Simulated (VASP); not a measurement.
# C (R-3m): band edges, masses and strain, part 3 of 7

The runs below take C at its given cell and follow the band edges through several levels. The start is a cell from a database of measured crystal structures.

VASP 6.6.1, plane waves and PAW; the level of theory is named at each step.

So far, least gap on mesh and path (eV): step 3 (bands on a dense mesh) 0.0547; step 5 (k-mesh 14×14×14, points per path segment 16) 0.143.

The database entry behind the starting cell is an old determination (1942), so it need not match the best structure at ambient conditions.

## Step 7: Bands of the strained cell, strain hydrostatic -0.5 %

Level of this step: PBEsol; plane waves and PAW (C) (VASP).

The gap is read at the strained, relaxed geometry.

INCAR

```
SYSTEM = C
PREC = Accurate
ENCUT = 520
EDIFF = 1E-06
NELM = 100
ISMEAR = 0
SIGMA = 0.02
LREAL = .FALSE.
ALGO = Normal
GGA = PS
NBANDS = 16
LORBIT = 11
LWAVE = .FALSE.
LCHARG = .FALSE.
KPAR = 4
ISIF = 2
```

POSCAR

```
C
1.0
    1.2218887217      0.7054577820      3.3302759450
   -1.2218887217      0.7054577820      3.3302759450
    0.0000000000     -1.4109155640      3.3302759450
C
2
Direct
    0.8333786710      0.8333786710      0.8333786710
    0.1666213290      0.1666213290      0.1666213290
```

KPOINTS

```
Automatic mesh
0
Gamma
14 14 14
0 0 0
```

KPOINTS_OPT

```
Line mode
16
Line-mode
Reciprocal
  0.00000000   0.00000000   0.00000000 GAMMA
  0.50000000   0.00000000   0.00000000 L

  0.50000000   0.00000000   0.00000000 L
  0.50000000   0.19658176  -0.19658176 B1

  0.80341824   0.50000000   0.19658176 B
  0.50000000   0.50000000   0.50000000 Z

  0.50000000   0.50000000   0.50000000 Z
  0.00000000   0.00000000   0.00000000 GAMMA

  0.00000000   0.00000000   0.00000000 GAMMA
  0.34829088   0.00000000  -0.34829088 X

  0.65170912   0.34829088   0.00000000 Q
  0.50000000   0.50000000   0.00000000 F

  0.50000000   0.50000000   0.00000000 F
  0.65170912   0.65170912   0.19658176 P1

  0.65170912   0.65170912   0.19658176 P1
  0.50000000   0.50000000   0.50000000 Z

  0.50000000   0.00000000   0.00000000 L
  0.80341824   0.34829088   0.34829088 P
```

Potentials, in the order of the species: C (PBE family, release 64).

Run with:

```console
mpirun -np 4 vasp_std
```

The log of the run:

```text
[... set-up lines as in an earlier step ...]
 entering main loop
       N       E                     dE             d eps       ncg     rms          rms(c)
DAV:   1     0.535832279767E+01    0.53583E+01   -0.41647E+03  9384   0.456E+02
DAV:   2    -0.200665161591E+02   -0.25425E+02   -0.24357E+02 12376   0.112E+02
DAV:   3    -0.205351021882E+02   -0.46859E+00   -0.46827E+00 10456   0.118E+01
[... 5 lines left out ...]
DAV:   9    -0.192744035800E+02    0.59461E-03   -0.10961E-03 11088   0.154E-01    0.452E-02
DAV:  10    -0.192744504258E+02   -0.46846E-04   -0.77381E-05 11504   0.486E-02    0.182E-02
DAV:  11    -0.192744511240E+02   -0.69820E-06   -0.19915E-06 11504   0.614E-03
   1 F= -.19274451E+02 E0= -.19274451E+02  d E =-.328065E-39
 Start KPOINTS_OPT (optional k-point list driver)
k-point batch [1-144\144]
       N       E                     dE             ncg
DAV:   1     0.588075712774E+02   -0.46878E+05     4680
DAV:   2    -0.358836695285E+04   -0.36472E+04     6392
DAV:   3    -0.365698614687E+04   -0.68619E+02     5160
DAV:   4    -0.365709712988E+04   -0.11098E+00     5832
DAV:   5    -0.365709736401E+04   -0.23413E-03     5152
DAV:   6    -0.365709736461E+04   -0.59834E-06     5016
```

Elapsed: 37 s, on 4 MPI ranks of AMD EPYC 7R43, shared host; peak memory 0.75 GiB; 2.4 min of CPU time.

From OUTCAR (step 7):

```text
   NELECT =       8.0000    total number of electrons

 E-fermi :   4.7296

 k-point     1 :       0.0000    0.0000    0.0000
[... 5 lines left out ...]
      5       8.8266      0.00000
      6      13.3544      0.00000
      7      13.3544      0.00000
      8      16.4973      0.00000
      9      18.1878      0.00000
    ...

  Total        0.9790265      0.9790265      0.1670781      0.0000000      0.0000000      0.0000000
  in kB       91.0690652     91.0690651     15.5416093      0.0000000      0.0000000      0.0000000
  external PRESSURE =      65.8932465 kB  Pullay stress =       0.0000000 kB

 POSITION                                       TOTAL-FORCE (eV/Angst)
 -----------------------------------------------------------------------------------
      0.00000      0.00000      8.32614         0.000000      0.000000     -0.000358
      0.00000      0.00000      1.66469         0.000000     -0.000000      0.000358
 -----------------------------------------------------------------------------------
    total drift:                                0.000000      0.000000     -0.000000

  FREE ENERGIE OF THE ION-ELECTRON SYSTEM (eV)
  ---------------------------------------------------
  free  energy   TOTEN  =       -19.2744511240 eV

  energy  without entropy=      -19.2744511240  energy(sigma->0) =      -19.27445112

[... 9 parts as in an earlier step ...]

[... 8 further parts left out ...]
```

Numbers from this step:

```yaml
bands: 16
fermi_energy: 4.730 eV
pressure: 6.589 GPa
least_gap_on_mesh_and_path: 0.1521 eV
least_direct_gap_on_mesh_and_path: 0.1521 eV
valence_top_at_k: 0.5, 0.1573, -0.1573
conduction_bottom_at_k: 0.5, 0.1573, -0.1573
least_direct_gap_at_k: 0.5, 0.1573, -0.1573
```

Electronic bands along the path, in eV, zero at the valence-band top; v1 is the highest filled band, c1 the lowest empty one:

```
          point      v3      v2     v1    c1     c2
              Γ   -6.66   -2.88  -2.88  4.06   8.59
0.47 of the way   -6.90   -5.32  -4.77  5.94   7.86
              L  -13.37   -6.35  -1.98  2.06   7.91
0.47 of the way  -12.85   -8.49  -1.25  1.56  10.99
             B1  -11.91  -10.38  -1.42  1.32  10.57
      jump to B  -11.91  -10.38  -1.42  1.32  10.57
0.53 of the way   -6.97   -6.75  -5.60  7.96   9.68
              Z   -8.73   -2.90  -2.90  8.53   8.53
0.53 of the way   -7.69   -2.89  -2.89  6.48   8.56
              Γ   -6.66   -2.88  -2.88  4.06   8.59
0.47 of the way   -7.48   -6.23  -4.53  6.38   6.55
              X  -12.35  -10.60  -0.71  0.67  10.60
      jump to Q  -12.35  -10.60  -0.71  0.67  10.60
0.53 of the way  -12.97   -7.83  -2.29  1.30   9.37
              F  -13.28   -6.41  -2.74  1.30   7.48
0.53 of the way  -13.06   -6.39  -2.92  1.62   7.52
             P1  -12.68   -6.34  -3.23  2.24   7.61
0.53 of the way   -7.41   -6.38  -4.58  8.33   8.78
              Z   -8.73   -2.90  -2.90  8.53   8.53
      jump to L  -13.37   -6.35  -1.98  2.06   7.91
0.47 of the way  -13.19   -6.35  -2.45  2.25   7.82
              P  -12.68   -6.34  -3.23  2.24   7.61
```

The electronic bands as a text plot (rows in eV, shown from -8.0 to 6.2 only; labels by their first letter):

```
    5.9 |                                +
    5.3 |   + +                    +    + +
    4.7 | ++             +             +               +
    4.1 |+     +                    +++    +
    3.5 |
    2.9 |       +       +                             +
    2.3 |        +                          +        +       ++++
    1.7 |         ++                         +
    1.1 |           +  +                        +++++
    0.6 |            ++                        +
    0.0 |                                     +
   -0.6 |            **                        *
   -1.2 |           *  *                     *
   -1.8 |        ***                        *   *            *
   -2.4 |       *                                **           **
   -3.0 |*              *      ********    *       ***      *   *
   -3.6 | **   *              *       **              *    *
   -4.2 |  ** *              **        *  *               **
   -4.8 |    *           *  **          *              * *
   -5.3 |    *                          **              * *
   -5.9 |  ** **          * *           *              **
   -6.5 |**     ***        *        **** *         ****      ****
   -7.1 |                 *        *      *       *      *
   -7.7 |    *     *       **     *        *              *
         Γ       L    B|B       Z    Γ        X|Q  F P      Z|L P
```

On this path the gap is direct, 0.15 eV, with the valence top between L and B1 and the conduction bottom between L and B1.

## Step 8: Strained cell, atoms relaxed, strain hydrostatic 0.5 %

Edit INCAR of step 7 so:

```diff
@@ -10,3 +10,3 @@
 GGA = PS
-NBANDS = 16
+NBANDS = 10
 LORBIT = 11
@@ -15,2 +15,5 @@
 KPAR = 4
+IBRION = 2
+NSW = 30
 ISIF = 2
+EDIFFG = -0.003
```

POSCAR

```
C
1.0
    1.2341690103      0.7125478100      3.3637460550
   -1.2341690103      0.7125478100      3.3637460550
    0.0000000000     -1.4250956200      3.3637460550
C
2
Direct
    0.8333786710      0.8333786710      0.8333786710
    0.1666213290      0.1666213290      0.1666213290
```

KPOINTS is that of step 7.

Run with:

```console
mpirun -np 4 vasp_std
```

The log of the run:

```text
[... set-up lines as in an earlier step ...]
 entering main loop
       N       E                     dE             d eps       ncg     rms          rms(c)
DAV:   1     0.521556999919E+01    0.52156E+01   -0.46604E+03  5896   0.733E+02
DAV:   2    -0.198334341828E+02   -0.25049E+02   -0.23635E+02  7896   0.133E+02
DAV:   3    -0.204313425370E+02   -0.59791E+00   -0.59651E+00  7166   0.179E+01
DAV:   4    -0.204336656030E+02   -0.23231E-02   -0.23227E-02  7008   0.132E+00
[...]
DAV:   9    -0.192818810792E+02    0.17795E-03   -0.46637E-04  6766   0.146E-01    0.572E-02
DAV:  10    -0.192819292539E+02   -0.48175E-04   -0.11000E-04  6384   0.751E-02    0.260E-02
DAV:  11    -0.192819284134E+02    0.84042E-06   -0.50838E-06  7016   0.137E-02
   1 F= -.19281928E+02 E0= -.19281928E+02  d E =-.192819E+02
[...]
reached required accuracy - stopping structural energy minimisation
```

The job ended after 20 s (4 MPI ranks; peak memory 0.57 GiB).

OUTCAR, selected parts (step 8):

```text
  Total       -0.4131200     -0.4131200      0.1389426      0.0000000      0.0000000     -0.0000000
  in kB      -37.2926898    -37.2926897     12.5424688      0.0000000      0.0000000     -0.0000000
  external PRESSURE =     -20.6809702 kB  Pullay stress =       0.0000000 kB

 POSITION                                       TOTAL-FORCE (eV/Angst)
 -----------------------------------------------------------------------------------
      0.00000      0.00000      8.40982         0.000000      0.000000     -0.001136
      0.00000      0.00000      1.68142         0.000000     -0.000000      0.001136
 -----------------------------------------------------------------------------------
    total drift:                                0.000000      0.000000     -0.000000

  FREE ENERGIE OF THE ION-ELECTRON SYSTEM (eV)
  ---------------------------------------------------
  free  energy   TOTEN  =       -19.2819284134 eV

  energy  without entropy=      -19.2819284134  energy(sigma->0) =      -19.28192841

[... 2 parts as in an earlier step ...]

[... 2 further parts left out ...]
[key lines of the parts left out:]
E-fermi :   4.4615
```

No atom moved by 0.005 Å in the relaxation.

## Step 9: Bands of the strained cell, strain hydrostatic 0.5 %

Edit INCAR of step 8 so:

```diff
@@ -10,3 +10,3 @@
 GGA = PS
-NBANDS = 10
+NBANDS = 16
 LORBIT = 11
@@ -15,5 +15,2 @@
 KPAR = 4
-IBRION = 2
-NSW = 30
 ISIF = 2
-EDIFFG = -0.003
```

POSCAR is that of step 8.

KPOINTS is that of step 8.

KPOINTS_OPT is that of step 7.

Run with:

```console
mpirun -np 4 vasp_std
```

The log of the run:

```text
[... set-up lines as in an earlier step ...]
 entering main loop
       N       E                     dE             d eps       ncg     rms          rms(c)
DAV:   1     0.539058248444E+01    0.53906E+01   -0.41567E+03  9400   0.453E+02
DAV:   2    -0.199529315609E+02   -0.25344E+02   -0.24368E+02 12464   0.110E+02
DAV:   3    -0.204326375845E+02   -0.47971E+00   -0.47937E+00 10424   0.118E+01
DAV:   4    -0.204336711764E+02   -0.10336E-02   -0.10336E-02 12072   0.695E-01
[...]
DAV:   9    -0.192818794301E+02    0.51482E-03   -0.95839E-04 11160   0.144E-01    0.433E-02
DAV:  10    -0.192819277954E+02   -0.48365E-04   -0.75543E-05 11440   0.468E-02    0.167E-02
DAV:  11    -0.192819284832E+02   -0.68778E-06   -0.18846E-06 11616   0.591E-03
   1 F= -.19281928E+02 E0= -.19281928E+02  d E =-.121048E-18
 Start KPOINTS_OPT (optional k-point list driver)
k-point batch [1-144\144]
       N       E                     dE             ncg
DAV:   1     0.286782759867E+03   -0.44719E+05     4648
DAV:   2    -0.344240425701E+04   -0.37292E+04     6280
DAV:   3    -0.351618014832E+04   -0.73776E+02     5096
DAV:   4    -0.351630824494E+04   -0.12810E+00     5832
DAV:   5    -0.351630852812E+04   -0.28318E-03     5224
DAV:   6    -0.351630852888E+04   -0.75708E-06     5048
```

Wall time 39 s (4 MPI ranks); peak memory 0.75 GiB; 2.5 min of CPU time.

Parts of OUTCAR (step 9):

```text
  Total       -0.4127778     -0.4127778      0.1410201      0.0000000     -0.0000000     -0.0000000
  in kB      -37.2618014    -37.2618013     12.7300070      0.0000000     -0.0000000     -0.0000000
  external PRESSURE =     -20.5978652 kB  Pullay stress =       0.0000000 kB

 POSITION                                       TOTAL-FORCE (eV/Angst)
 -----------------------------------------------------------------------------------
      0.00000      0.00000      8.40982         0.000000      0.000000     -0.001172
      0.00000      0.00000      1.68142         0.000000     -0.000000      0.001172
 -----------------------------------------------------------------------------------
    total drift:                                0.000000      0.000000     -0.000000

  FREE ENERGIE OF THE ION-ELECTRON SYSTEM (eV)
  ---------------------------------------------------
  free  energy   TOTEN  =       -19.2819284832 eV

  energy  without entropy=      -19.2819284832  energy(sigma->0) =      -19.28192848

[... 2 parts as in an earlier step ...]

[... 1 further part left out ...]
[key lines of the parts left out:]
E-fermi :   4.3969
```

The run ends at a pressure of -2.06 GPa, with forces up to 0.0012 eV/Å.

## Step 10: Strained cell, atoms relaxed, strain along x -0.5 %

Edit INCAR of step 9 so:

```diff
@@ -10,3 +10,3 @@
 GGA = PS
-NBANDS = 16
+NBANDS = 10
 LORBIT = 11
@@ -15,2 +15,5 @@
 KPAR = 4
+IBRION = 2
+NSW = 30
 ISIF = 2
+EDIFFG = -0.003
```

POSCAR

```
C
1.0
    1.2218887217      0.7090027960      3.3470110000
   -1.2218887217      0.7090027960      3.3470110000
    0.0000000000     -1.4180055920      3.3470110000
C
2
Direct
    0.8333786710      0.8333786710      0.8333786710
    0.1666213290      0.1666213290      0.1666213290
```

KPOINTS is that of step 9.

Run with:

```console
mpirun -np 4 vasp_std
```

The log of the run:

```text
[... set-up lines as in an earlier step ...]
 entering main loop
       N       E                     dE             d eps       ncg     rms          rms(c)
DAV:   1     0.497415992634E+01    0.49742E+01   -0.46470E+03 15436   0.731E+02
DAV:   2    -0.199452307655E+02   -0.24919E+02   -0.23500E+02 20282   0.133E+02
DAV:   3    -0.205113716485E+02   -0.56614E+00   -0.56505E+00 18576   0.176E+01
DAV:   4    -0.205134064001E+02   -0.20348E-02   -0.20345E-02 18092   0.125E+00
[...]
DAV:   9    -0.192787011153E+02    0.20747E-03   -0.52376E-04 17378   0.154E-01    0.600E-02
DAV:  10    -0.192787482930E+02   -0.47178E-04   -0.11596E-04 16526   0.776E-02    0.277E-02
DAV:  11    -0.192787474266E+02    0.86638E-06   -0.54559E-06 18144   0.143E-02
   1 F= -.19278747E+02 E0= -.19278747E+02  d E =-.192787E+02
[...]
N       E                     dE             d eps       ncg     rms          rms(c)
DAV:   1    -0.192779724238E+02    0.77587E-03   -0.68386E-02 15340   0.204E+00    0.672E-02
DAV:   2    -0.192779171502E+02    0.55274E-04   -0.47363E-04 17426   0.204E-01    0.367E-02
DAV:   3    -0.192778822752E+02    0.34875E-04   -0.10295E-04 18356   0.839E-02    0.341E-03
DAV:   4    -0.192778826502E+02   -0.37495E-06   -0.54341E-06 16612   0.207E-02
   2 F= -.19277883E+02 E0= -.19277883E+02  d E =0.864776E-03
 trial-energy change:    0.000865  1 .order    0.000869   -0.000492    0.002230
 step:   0.1822(harm=  0.1808)  dis= 0.00063  next Energy=   -19.278792 (dE=-0.449E-04)
[...]
N       E                     dE             d eps       ncg     rms          rms(c)
DAV:   1    -0.192788526341E+02   -0.97036E-03   -0.45803E-02 15312   0.167E+00    0.545E-02
DAV:   2    -0.192788156918E+02    0.36942E-04   -0.31788E-04 17398   0.167E-01    0.299E-02
DAV:   3    -0.192787921784E+02    0.23513E-04   -0.69279E-05 18222   0.688E-02    0.272E-03
DAV:   4    -0.192787924217E+02   -0.24328E-06   -0.36665E-06 16344   0.170E-02
   3 F= -.19278792E+02 E0= -.19278792E+02  d E =-.449951E-04
[...]
reached required accuracy - stopping structural energy minimisation
```

Wall time 81 s (4 MPI ranks); peak memory 0.78 GiB; 5.3 min of CPU time.

OUTCAR, selected parts (step 10):

```text
  Total        0.8676346      0.3850377      0.1518593      0.0000000      0.0002385      0.0000000
  in kB       79.9023347     35.4589468     13.9850475      0.0000000      0.0219641      0.0000000
  external PRESSURE =      43.1154430 kB  Pullay stress =       0.0000000 kB

 POSITION                                       TOTAL-FORCE (eV/Angst)
 -----------------------------------------------------------------------------------
      0.00000      0.00063      8.36797         0.000000     -0.000034     -0.000771
      0.00000     -0.00063      1.67306         0.000000      0.000034      0.000771
 -----------------------------------------------------------------------------------
    total drift:                                0.000000     -0.000000      0.000000

  FREE ENERGIE OF THE ION-ELECTRON SYSTEM (eV)
  ---------------------------------------------------
  free  energy   TOTEN  =       -19.2787924217 eV

  energy  without entropy=      -19.2787924217  energy(sigma->0) =      -19.27879242

[... 1 part as in an earlier step ...]

[... 3 further parts left out ...]
[key lines of the parts left out:]
E-fermi :   4.5469
```

The run keeps the 4 symmetry operations of its start, so it cannot find a distortion of lower symmetry.

No atom moved by 0.005 Å in the relaxation.

## A check: a gap that belongs to the k mesh

The gap of the band run in step 7 is read on a 14×14×14 mesh and the further points of KPOINTS_OPT. A mesh only samples the bands, so where they touch or overlap between its points it shows a gap that is too wide, or isn't there at all.

The rerun has a denser mesh, with multiples of six so that it holds the zone's halves and thirds. Changes to INCAR:

```diff
-KPAR = 4
+KPAR = 1
```

KPOINTS:

```
Automatic mesh
0
Gamma
66 66 66
0 0 0
```

Started by `mpirun -np 16 vasp_std`, its self-consistent cycle, ahead of the band path, ends with:

```text
DAV:   9    -0.192739892501E+02    0.37128E-04   -0.26192E-04******   0.652E-02    0.385E-02
DAV:  10    -0.192740433112E+02   -0.54061E-04   -0.64375E-05******   0.351E-02    0.158E-02
DAV:  11    -0.192740431486E+02    0.16255E-06   -0.81513E-07******   0.412E-03
   1 F= -.19274043E+02 E0= -.19274043E+02  d E =-.202081E-09
```

The runs side by side:

| run | k mesh | gap (eV) | wall time |
| --- | --- | --- | --- |
| first run | 14×14×14 | 0.152 | 37 s |
| the same again | 14×14×14 | 0.152 | 12 s |
| test | 24×24×24 | 0.152 | 42 s |
| test | 42×42×42 | 0.085 | 3.2 min |
| rerun | 66×66×66 | 0.111 | 31 min |

The first run was on 4 MPI ranks of AMD EPYC 7R43 (Zen 3), shared host. The new runs used another build of VASP 6.6.1, on 16 MPI ranks of AMD EPYC (Zen 3) in a virtual machine, shared host.

The same test was made on these other runs of the study (* still moving at the end of its series):

| run | quantity | first | rerun | wall time, on various hosts |
| --- | --- | --- | --- | --- |
| PBEsol band run, 18×18×18 mesh, first cell vector 3.635 Å, rerun on 54×54×54 | gap (eV) | 0.055 | 0.055 | 71 s (4 ranks) → 22 min (16 ranks) |
| PBEsol band run, 14×14×14 mesh, first cell vector 3.635 Å, rerun on 66×66×66 | gap (eV) | 0.143 | 0.110* | 37 s (4 ranks) → 30 min (16 ranks) |
| PBEsol band run, 14×14×14 mesh, first cell vector 3.653 Å (step 9), rerun on 66×66×66 | gap (eV) | 0.135 | 0.109* | 39 s (4 ranks) → 23 min (16 ranks) |

The gap goes from 0.152 to 0.111 eV (-27.4 %).

The new values don't simply replace the first ones:

- PBEsol band run, 14×14×14 mesh, first cell vector 3.635 Å; PBEsol band run, 14×14×14 mesh, first cell vector 3.617 Å (step 7); PBEsol band run, 14×14×14 mesh, first cell vector 3.653 Å (step 9). The gap doesn't fall steadily, since each mesh samples other points. Every value is only an upper bound, and the bands may well touch.

## Going back: a gap that belongs to the k points

The gap of the band run in step 9 is read on a 14×14×14 mesh and some extra points. That only samples the bands. Where the band edges lie between the points the gap comes out too wide, and bands that touch or cross can seem to have a gap. VASP doesn't warn of that.

Below, "first run" is the band run in step 9. The reruns are single points on the cell at which that run ended, with a narrow smearing, on meshes that are multiples of six and so hold the zone's halves and thirds. KPOINTS_OPT then adds 5×5×5 grids round the band edges found so far. The grids follow the edges, and get three times finer whenever they enclose them. Changes from the first run's INCAR to the rerun's:

```diff
-SIGMA = 0.02
+SIGMA = 0.01
```

The rerun's KPOINTS:

```
Automatic mesh
0
Gamma
30 30 30
0 0 0
```

The runs side by side ("none" means an overlap, or a gap under 0.02 eV):

| run | k mesh | extra k points | gap (eV) | wall time |
| --- | --- | --- | --- | --- |
| first run | 14×14×14 | 144 | 0.135 | 39 s on 4 ranks |
| the same again | 14×14×14 | 144 | 0.135 | 30 s on 4 ranks |
| test | 24×24×24 | 0 | 0.583 | 45 s on 4 ranks |
| test | 30×30×30 | 0 | 0.385 | 1.9 min on 4 ranks |
| test | 30×30×30 | 125 | 0.135 | 2.3 min on 4 ranks |
| test | 30×30×30 | 125 | 0.051 | 2.8 min on 4 ranks |
| test | 30×30×30 | 125 | 0.029 | 2.6 min on 4 ranks |
| test | 30×30×30 | 125 | 0.029 | 3.5 min on 4 ranks |
| test | 30×30×30 | 125 | 0.024 | 2.6 min on 4 ranks |
| test | 30×30×30 | 250 | 0.021 | 2.6 min on 4 ranks |
| test | 30×30×30 | 125 | 0.021 | 3.1 min on 4 ranks |
| rerun | 30×30×30 | 125 | none | 2.3 min on 4 ranks |

The first run was on 4 MPI ranks of AMD EPYC 7R43 (Zen 3), shared host. The later ones used another build of VASP 6.6.1, on AMD EPYC (Zen 3 and Zen 4) in virtual machines on shared hosts, so their times compare only roughly.

The gap of 0.135 eV came from the sampling. With PBEsol, this cell of C has none above 0.02 eV: its bands overlap, touch or nearly touch, so at this level it is a metal or semimetal for practical purposes. Where the text above gives it a gap or calls it not metallic, that holds for the sampled points alone. Effective masses, band edges and slopes of the gap taken at those points don't describe real band edges. Any other gap in this study is an upper bound in the same way, and wasn't redone in this section.

(Part 3 of 7 ends here.)

[Lines on the potential files, build, host, timing and source positions are cut from VASP's logs without a mark.]

[Logs are printed without paths, hosts, clocks, repeated set-up lines and the standing remarks that a program may print on its own settings, such as how far it seeks lower states.]

[Hosts, paths, dates, database ids (printed as entryN), source tags and the programs' standing remarks are cut or masked in the printed files.]

[In band tables of VASP the shares of atoms and orbitals are scaled to a sum of 1 inside the atoms' spheres.]

[Gaps and slopes under strain along one axis are those of the sampled path and mesh points; where strain splits equal valleys, another of them can be the edge.]
